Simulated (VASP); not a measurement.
# Si5Ge (Pmmm) in VASP: a series of runs

The runs below take Si5Ge through single point, relaxation of cell and atoms, with PBE.

Program: VASP 6.6.1. These are calculated values, not measurements. Logs are shortened: lines on timing, memory, paths and dates and some standing lists are left out, and cuts for length are marked.

## (1) The cell of the first run

It takes space group Pmmm (No. 47, orthorhombic). Conventional cell: a = 2.837 Å, b = 3.685 Å, c = 8.896 Å, α = 90.00°, β = 90.00°, γ = 90.00°. Within 3.5 Å of Si (site symmetry mm2) lie 11 Si at 2.64 to 2.84 Å and 1 Ge at 3.13 Å. Si (site symmetry mmm) has 12 Si at 2.67 to 2.84 Å within 3.5 Å. Within 3.5 Å of Si (site symmetry mm2) lie 7 Si at 2.67 to 2.84 Å and 4 Ge at 2.93 Å. Ge (site symmetry mmm) has 4 Ge at 2.84 to 3.68 Å and 10 Si at 2.93 to 3.13 Å within 3.7 Å.

## (2) Single point, PBE

Input file INCAR:

```
  ALGO = Normal
  EDIFF = 1E-7
  ENCUT = 520
  GGA = PE
  ISIF = 2
  ISMEAR = 0
  LASPH = True
  LCHARG = False
  LREAL = False
  LWAVE = False
  NBANDS = 26
  NELM = 100
  PREC = Accurate
  SIGMA = 0.1
```

Input file KPOINTS:

```
k-points
0
Gamma
  6 4 2
```

Input file POSCAR:

```
Si5Ge
1.0
    2.8372020219      0.0000000000      0.0000000000
    0.0000000000      3.6846098248      0.0000000000
    0.0000000000      0.0000000000      8.8958338658
Si Ge
5 1
Direct
    0.0000000000      0.0000000000      0.8513930907
    0.5000000000      0.5000000000      0.0000000000
    0.0000000000      0.0000000000      0.1486069093
    0.5000000000      0.5000000000      0.2996268065
    0.5000000000      0.5000000000      0.7003731935
    0.0000000000      0.0000000000      0.5000000000
```

Potentials or basis: VASP PAW PBE potentials, release 64 (Si, Ge_d).

Started as:

```console
$ cat potpaw_PBE.64/Si/POTCAR potpaw_PBE.64/Ge_d/POTCAR > POTCAR
$ mpirun -np 1 vasp_std > vasp.out
```

OUTCAR:

```text
EDIFF = 1E-7
   ENCUT = 520
   GGA = PE
   ISIF = 2
   ISMEAR = 0
   LASPH = True
   LREAL = False
   NELM = 100
   PREC = Accurate

 ion  position               nearest neighbor table
   1  0.000  0.000  0.851-   3 2.64   2 2.67   2 2.67   2 2.67   2 2.67   5 2.69   5 2.69   5 2.69
                             5 2.69
   2  0.500  0.500  0.000-   4 2.67   5 2.67   1 2.67   3 2.67   1 2.67   3 2.67   1 2.67   3 2.67
                             1 2.67   3 2.67
   3  0.000  0.000  0.149-   1 2.64   2 2.67   2 2.67   2 2.67   2 2.67   4 2.69   4 2.69   4 2.69
                             4 2.69
   4  0.500  0.500  0.300-   2 2.67   3 2.69   3 2.69   3 2.69   3 2.69   6 2.93   6 2.93   6 2.93
                             6 2.93
   5  0.500  0.500  0.700-   2 2.67   1 2.69   1 2.69   1 2.69   1 2.69   6 2.93   6 2.93   6 2.93
                             6 2.93
   6  0.000  0.000  0.500-   4 2.93   5 2.93   4 2.93   5 2.93   4 2.93   5 2.93   4 2.93   5 2.93

  LATTYP: Found a simple orthorhombic cell.
 ALAT       =     2.8372020219
 B/A-ratio  =     1.2986772871
 C/A-ratio  =     3.1354249000

  Lattice vectors:

 A1 = (   2.8372020219,   0.0000000000,   0.0000000000)
 A2 = (   0.0000000000,   3.6846098248,   0.0000000000)
 A3 = (   0.0000000000,   0.0000000000,   8.8958338658)

Analysis of symmetry for initial positions (statically):
=====================================================================
 Subroutine PRICEL returns:
 Original cell was already a primitive cell.

 Routine SETGRP: Setting up the symmetry group for a
 simple orthorhombic supercell.

 Subroutine GETGRP returns: Found  8 space group operations
 (whereof  8 operations were pure point group operations)
 out of a pool of  8 trial point group operations.

The static configuration has the point symmetry D_2h.

Analysis of symmetry for dynamics (positions and initial velocities):
=====================================================================
 Subroutine PRICEL returns:
 Original cell was already a primitive cell.

 Routine SETGRP: Setting up the symmetry group for a
 simple orthorhombic supercell.

 Subroutine GETGRP returns: Found  8 space group operations
 (whereof  8 operations were pure point group operations)
 out of a pool of  8 trial point group operations.

The dynamic configuration has the point symmetry D_2h.

 Subroutine INISYM returns: Found  8 space group operations
 (whereof  8 operations are pure point group operations),
 and found     1 'primitive' translations

[... 105 lines left out ...]
   IBRION =     -1    ionic relax: 0-MD 1-quasi-New 2-CG
   NFREE  =      0    steps in history (QN), initial steepest desc. (CG)
   ISIF   =      2    stress and relaxation
   ISYM   =      2    0-nonsym 1-usesym 2-fastsym
   POTIM  = 0.5000    time-step for ionic-motion
   TEBEG  =    0.0;   TEEND  =   0.0 temperature during run
   PSTRESS=    0.0 pullay stress
   NELECT =      34.0000    total number of electrons
   NUPDOWN=      -1.0000    fix difference up-down
   EMIN   =  10.00;   EMAX   =-10.00  energy-range for DOS
   EFERMI =   0.00;   METHOD = LEGACY
   ISMEAR =     0;   SIGMA  =   0.10  broadening in eV -4-tet -1-fermi 0-gaus
   EFERMI_NEDOS =   21; number of points for ismear=-14 and -15
   IALGO  =     38    algorithm
   IMIX   =      4    mixing-type and parameters
     AMIX     =   0.40;   BMIX     =  1.00
     AMIX_MAG =   1.60;   BMIX_MAG =  1.00
  volume/ion in A,a.u.               =      15.50       104.60
  Fermi-wavevector in a.u.,A,eV,Ry     =   1.170608  2.212129 18.644392  1.370324
  Thomas-Fermi vector in A             =   2.307064
   LORBIT       =      0    0 simple, 1 ext, 2 COOP (PROOUT), +10 PAW based schemes
   GGA     = PE    functional components
   LHFCALC =     F    Hartree Fock is set to
   AEXX    =    0.0000 exact exchange contribution
   IVDW    =     0    specifies the selected vdW correction
   LEPSILON=     F    determine dielectric tensor
   LRPA    =     F    only Hartree local field effects (RPA)
 non-spin polarized calculation
 Gauss-broadening in eV      SIGMA  =   0.10
  energy-cutoff  :      520.00
  volume of cell :       93.00
 maximum number of plane-waves:      2530
 NGX is ok and might be reduce to    24
   NGX = 11   NGY = 13   NGZ = 33

 number of electron      33.9999992 magnetization

 Free energy of the ion-electron system (eV)
  ---------------------------------------------------
  ext. energy  EPLUGINS =         0.00000000
  ---------------------------------------------------
  free energy    TOTEN  =       -28.51941707 eV

  energy without entropy =      -28.50762670  energy(sigma->0) =      -28.51352189

 E-fermi :   9.2046     XC(G=0): -11.1225

 val. band max:        9.1327733318   @ k =   0.3333   0.5000   0.5000
 cond. band min:       9.2300639252   @ k =   0.0000   0.5000   0.5000
 fundamental gap:      0.0972905934
 Fermi energy:         9.2046423176

 k-point     1 :       0.0000    0.0000    0.0000
  band No.  band energies     occupation
      1     -15.6312      2.00000
      2     -15.5544      2.00000
      3     -15.5541      2.00000
      4     -15.5282      2.00000
      5     -15.5213      2.00000
      6      -5.0911      2.00000
[... 685 lines left out ...]
     25      13.4209      0.00000
     26      13.5144      0.00000

------------------------ aborting loop because EDIFF is reached ----------------------------------------

  FORCE on cell =-STRESS in cart. coord.  units (eV):
  Direction    XX          YY          ZZ          XY          YZ          ZX
  --------------------------------------------------------------------------------------
  -------------------------------------------------------------------------------------
  Total        0.0545357     -0.0073154     -0.0700937      0.0000000      0.0000000      0.0000000
  in kB        0.9395568     -0.1260325     -1.2075954      0.0000000      0.0000000      0.0000000
  external PRESSURE =      -0.1313570 kB  Pullay stress =       0.0000000 kB

 VOLUME and BASIS-vectors are now :
 -----------------------------------------------------------------------------
  energy-cutoff  :      520.00
  volume of cell :       93.00
      direct lattice vectors                 reciprocal lattice vectors
     2.837202022  0.000000000  0.000000000     0.352459921  0.000000000  0.000000000
     0.000000000  3.684609825  0.000000000     0.000000000  0.271399157  0.000000000
     0.000000000  0.000000000  8.895833866     0.000000000  0.000000000  0.112412171

 POSITION                                       TOTAL-FORCE (eV/Angst)
 -----------------------------------------------------------------------------------
      0.00000      0.00000      7.57385         0.000000      0.000000     -0.012274
      1.41860      1.84230      0.00000         0.000000      0.000000      0.000000
      0.00000      0.00000      1.32198         0.000000      0.000000      0.012274
      1.41860      1.84230      2.66543         0.000000      0.000000     -0.018612
      1.41860      1.84230      6.23040         0.000000     -0.000000      0.018612
      0.00000      0.00000      4.44792         0.000000      0.000000      0.000000
 -----------------------------------------------------------------------------------
    total drift:                                0.000000     -0.000000      0.000000

  FREE ENERGIE OF THE ION-ELECTRON SYSTEM (eV)
  ---------------------------------------------------
  free  energy   TOTEN  =       -28.5194170725 eV

  energy  without entropy=      -28.5076266997  energy(sigma->0) =      -28.51352189
```

OSZICAR:

```text
N       E                     dE             d eps       ncg     rms          rms(c)
DAV:   1     0.190235195642E+03    0.19024E+03   -0.14704E+04  1570   0.202E+03
DAV:   2    -0.204770343276E+01   -0.19228E+03   -0.17950E+03  1420   0.532E+02
DAV:   3    -0.278741604993E+02   -0.25826E+02   -0.25013E+02  1580   0.101E+02
DAV:   4    -0.287847749372E+02   -0.91061E+00   -0.90528E+00  1528   0.190E+01
DAV:   5    -0.288043103110E+02   -0.19535E-01   -0.19526E-01  1746   0.323E+00    0.610E+00
DAV:   6    -0.285761657990E+02    0.22814E+00   -0.91466E-01  1658   0.576E+00    0.352E+00
DAV:   7    -0.285331334396E+02    0.43032E-01   -0.14307E-01  1640   0.206E+00    0.199E+00
DAV:   8    -0.285195588107E+02    0.13575E-01   -0.49329E-02  1420   0.996E-01    0.419E-01
DAV:   9    -0.285195155379E+02    0.43273E-04   -0.25404E-03  1680   0.250E-01    0.284E-01
DAV:  10    -0.285194899883E+02    0.25550E-04   -0.24299E-04  1482   0.838E-02    0.990E-02
DAV:  11    -0.285194172164E+02    0.72772E-04   -0.80776E-05  1500   0.484E-02    0.112E-02
DAV:  12    -0.285194167715E+02    0.44480E-06   -0.57099E-06  1592   0.139E-02    0.504E-03
DAV:  13    -0.285194170518E+02   -0.28022E-06   -0.53721E-07  1514   0.339E-03    0.143E-03
DAV:  14    -0.285194170725E+02   -0.20712E-07   -0.48933E-08   902   0.198E-03
   1 F= -.28519417E+02 E0= -.28513522E+02  d E =-.117904E-01
```

stdout:

```text
POSCAR found type information on POSCAR SiGe
 POSCAR found :  2 types and       6 ions
 scaLAPACK will be used
 LDA part: xc-table for (Slater+PW92), standard interpolation
 POSCAR, INCAR and KPOINTS ok, starting setup
 FFT: planning ... GRIDC
 FFT: planning ... GRID_SOFT
 FFT: planning ... GRID
 WAVECAR not read
 entering main loop
```

It took 41 s on 1 thread of Intel Xeon 6975P-C, shared host; peak memory 0.22 GiB.

What came out:

| Property | Result |
| --- | --- |
| Free energy | -28.5194 eV |
| Pressure | 0.0 GPa |
| Largest force | 0.019 eV/Å |
| Band gap on the k mesh | zero (band 17 reaches 13.18 eV, above the bottom of band 18 at 6.52 eV) |

Forces in eV/Å, atoms in the order of the input:
```
Si   0.000  0.000 -0.012
Si   0.000  0.000  0.000
Si   0.000  0.000  0.012
Si   0.000  0.000 -0.019
Si   0.000  0.000  0.019
Ge   0.000  0.000  0.000
```

Levels at points of the mesh, in eV from the Fermi level:
```csv
k point,band 14,band 15,band 16,band 17,band 18,band 19,band 20,band 21
"(0.00, 0.00, 0.00)",-1.62,-1.13,-0.85,1.38,2.02,2.73,3.41,3.50
"(0.50, 0.00, 0.00)",-2.16,-1.88,-0.26,-0.22,1.15,1.23,1.39,1.73
"(0.00, 0.50, 0.00)",-3.58,-3.49,3.69,3.98,4.35,4.43,5.06,5.55
"(0.50, 0.50, 0.00)",-4.90,-4.34,-4.26,-4.13,-0.77,-0.64,0.40,0.60
"(0.00, 0.00, 0.50)",-2.74,-1.07,0.06,0.11,1.33,1.49,2.10,3.33
"(0.50, 0.00, 0.50)",-0.22,-0.14,0.75,1.06,1.12,1.12,1.19,1.23
"(0.00, 0.50, 0.50)",-0.22,-0.18,0.03,0.24,4.39,4.50,5.58,5.80
"(0.50, 0.50, 0.50)",-3.88,-3.33,-3.02,-2.95,-2.69,-2.37,-1.58,-1.56
```

Caveat: the k points lie up to 0.43 Å⁻¹ apart.

## (3) Single point, PBE

This run uses another cell than the first one, of 15.88 Å³/atom, 1.024 times its volume.

Input file INCAR:

```
PREC     = Accurate       # precision mode
ENCUT    = 520            # plane-wave cutoff, eV
EDIFF    = 1E-7           # SCF threshold, eV
ISMEAR   = 0              # smearing method
SIGMA    = 0.1            # smearing width, eV
LREAL    = F              # projectors in reciprocal space
LASPH    = T              # aspherical terms in the spheres
NELM     = 80             # most SCF steps
ALGO     = Normal         # electronic algorithm
ISIF     = 2              # what is computed and relaxed
LWAVE    = F              # write WAVECAR
LCHARG   = T              # write CHGCAR
GGA      = PE             # functional
LELF     = T              # ELF
LVHAR    = T            
NBANDS   = 26             # bands
```

Input file KPOINTS:

```
Automatic mesh
0
Gamma
  6 4 2
```

Input file POSCAR:

```
Si5Ge
1.0
    2.8211855700      0.0000000000      0.0000000000
    0.0000000000      3.9897589000      0.0000000000
    0.0000000000      0.0000000000      8.4635567200
Si Ge
5 1
Direct
    0.0000000000      0.0000000000      0.8333333300
    0.5000000000      0.5000000000      0.0000000000
    0.0000000000      0.0000000000      0.1666666700
    0.5000000000      0.5000000000      0.3333333300
    0.5000000000      0.5000000000      0.6666666700
    0.0000000000      0.0000000000      0.5000000000
```

Potentials or basis: VASP PAW PBE potentials, release 64 (Si, Ge_d).

Started as:

```console
$ cat potpaw_PBE.64/Si/POTCAR potpaw_PBE.64/Ge_d/POTCAR > POTCAR
$ mpirun -np 1 vasp_std > vasp.out
```

Run time: 48 s. Hardware: 1 thread of Intel Xeon 6975P-C, shared host; peak memory 0.22 GiB.

Results (log left out):

```yaml
Free_energy: -27.9638 eV
Pressure: -2.3 GPa
Largest_force: 0.531 eV/Å
Band_gap_on_the_k_mesh: zero (band 17 reaches 13.95 eV, above the bottom of band 18 at 6.25 eV)
```

Forces in eV/Å, atoms in the order of the input:
```
Si   0.000  0.000  0.251
Si   0.000  0.000  0.000
Si   0.000  0.000 -0.251
Si   0.000  0.000 -0.531
Si   0.000  0.000  0.531
Ge   0.000  0.000  0.000
```

Stress tensor (GPa, compression positive):
```
  2.47   0.00   0.00
  0.00 -11.37   0.00
  0.00   0.00   2.10
```

Levels at points of the mesh, in eV from the Fermi level:
| k point | band 13 | band 14 | band 15 | band 16 | band 17 | band 18 | band 19 | band 20 | band 21 | band 22 |
| --- | --- | --- | --- | --- | --- | --- | --- | --- | --- | --- |
| (0.00, 0.00, 0.00) | -2.89 | -2.81 | -2.31 | -2.25 | 2.83 | 3.01 | 3.04 | 3.07 | 3.15 | 3.28 |
| (0.50, 0.00, 0.00) | -1.30 | -1.30 | -1.21 | -0.48 | -0.37 | 0.01 | 0.05 | 1.30 | 1.45 | 1.46 |
| (0.00, 0.50, 0.00) | -3.33 | -3.32 | -3.23 | 5.12 | 5.12 | 5.13 | 5.14 | 5.26 | 5.45 | 6.64 |
| (0.50, 0.50, 0.00) | -5.19 | -4.42 | -4.38 | -4.32 | -4.32 | 0.31 | 0.45 | 0.55 | 0.55 | 1.54 |
| (0.00, 0.00, 0.50) | -3.97 | -1.05 | -0.95 | -0.48 | -0.37 | -0.03 | 0.05 | 3.52 | 3.53 | 6.01 |
| (0.50, 0.00, 0.50) | -4.33 | -0.02 | 0.01 | 0.01 | 0.16 | 0.21 | 0.40 | 0.41 | 0.42 | 2.99 |
| (0.00, 0.50, 0.50) | -6.27 | 0.92 | 0.93 | 0.95 | 1.01 | 5.48 | 5.51 | 5.62 | 5.64 | 5.97 |
| (0.50, 0.50, 0.50) | -5.74 | -3.35 | -3.04 | -2.66 | -2.66 | -2.57 | -2.56 | -1.07 | -0.93 | 4.47 |

Caveat: the k points lie up to 0.39 Å⁻¹ apart.

[end of part 1 of 2]

The «fundamental gap» in VASP's log is the distance between the sampled levels on either side of the Fermi energy, which even a metal has on a finite mesh.
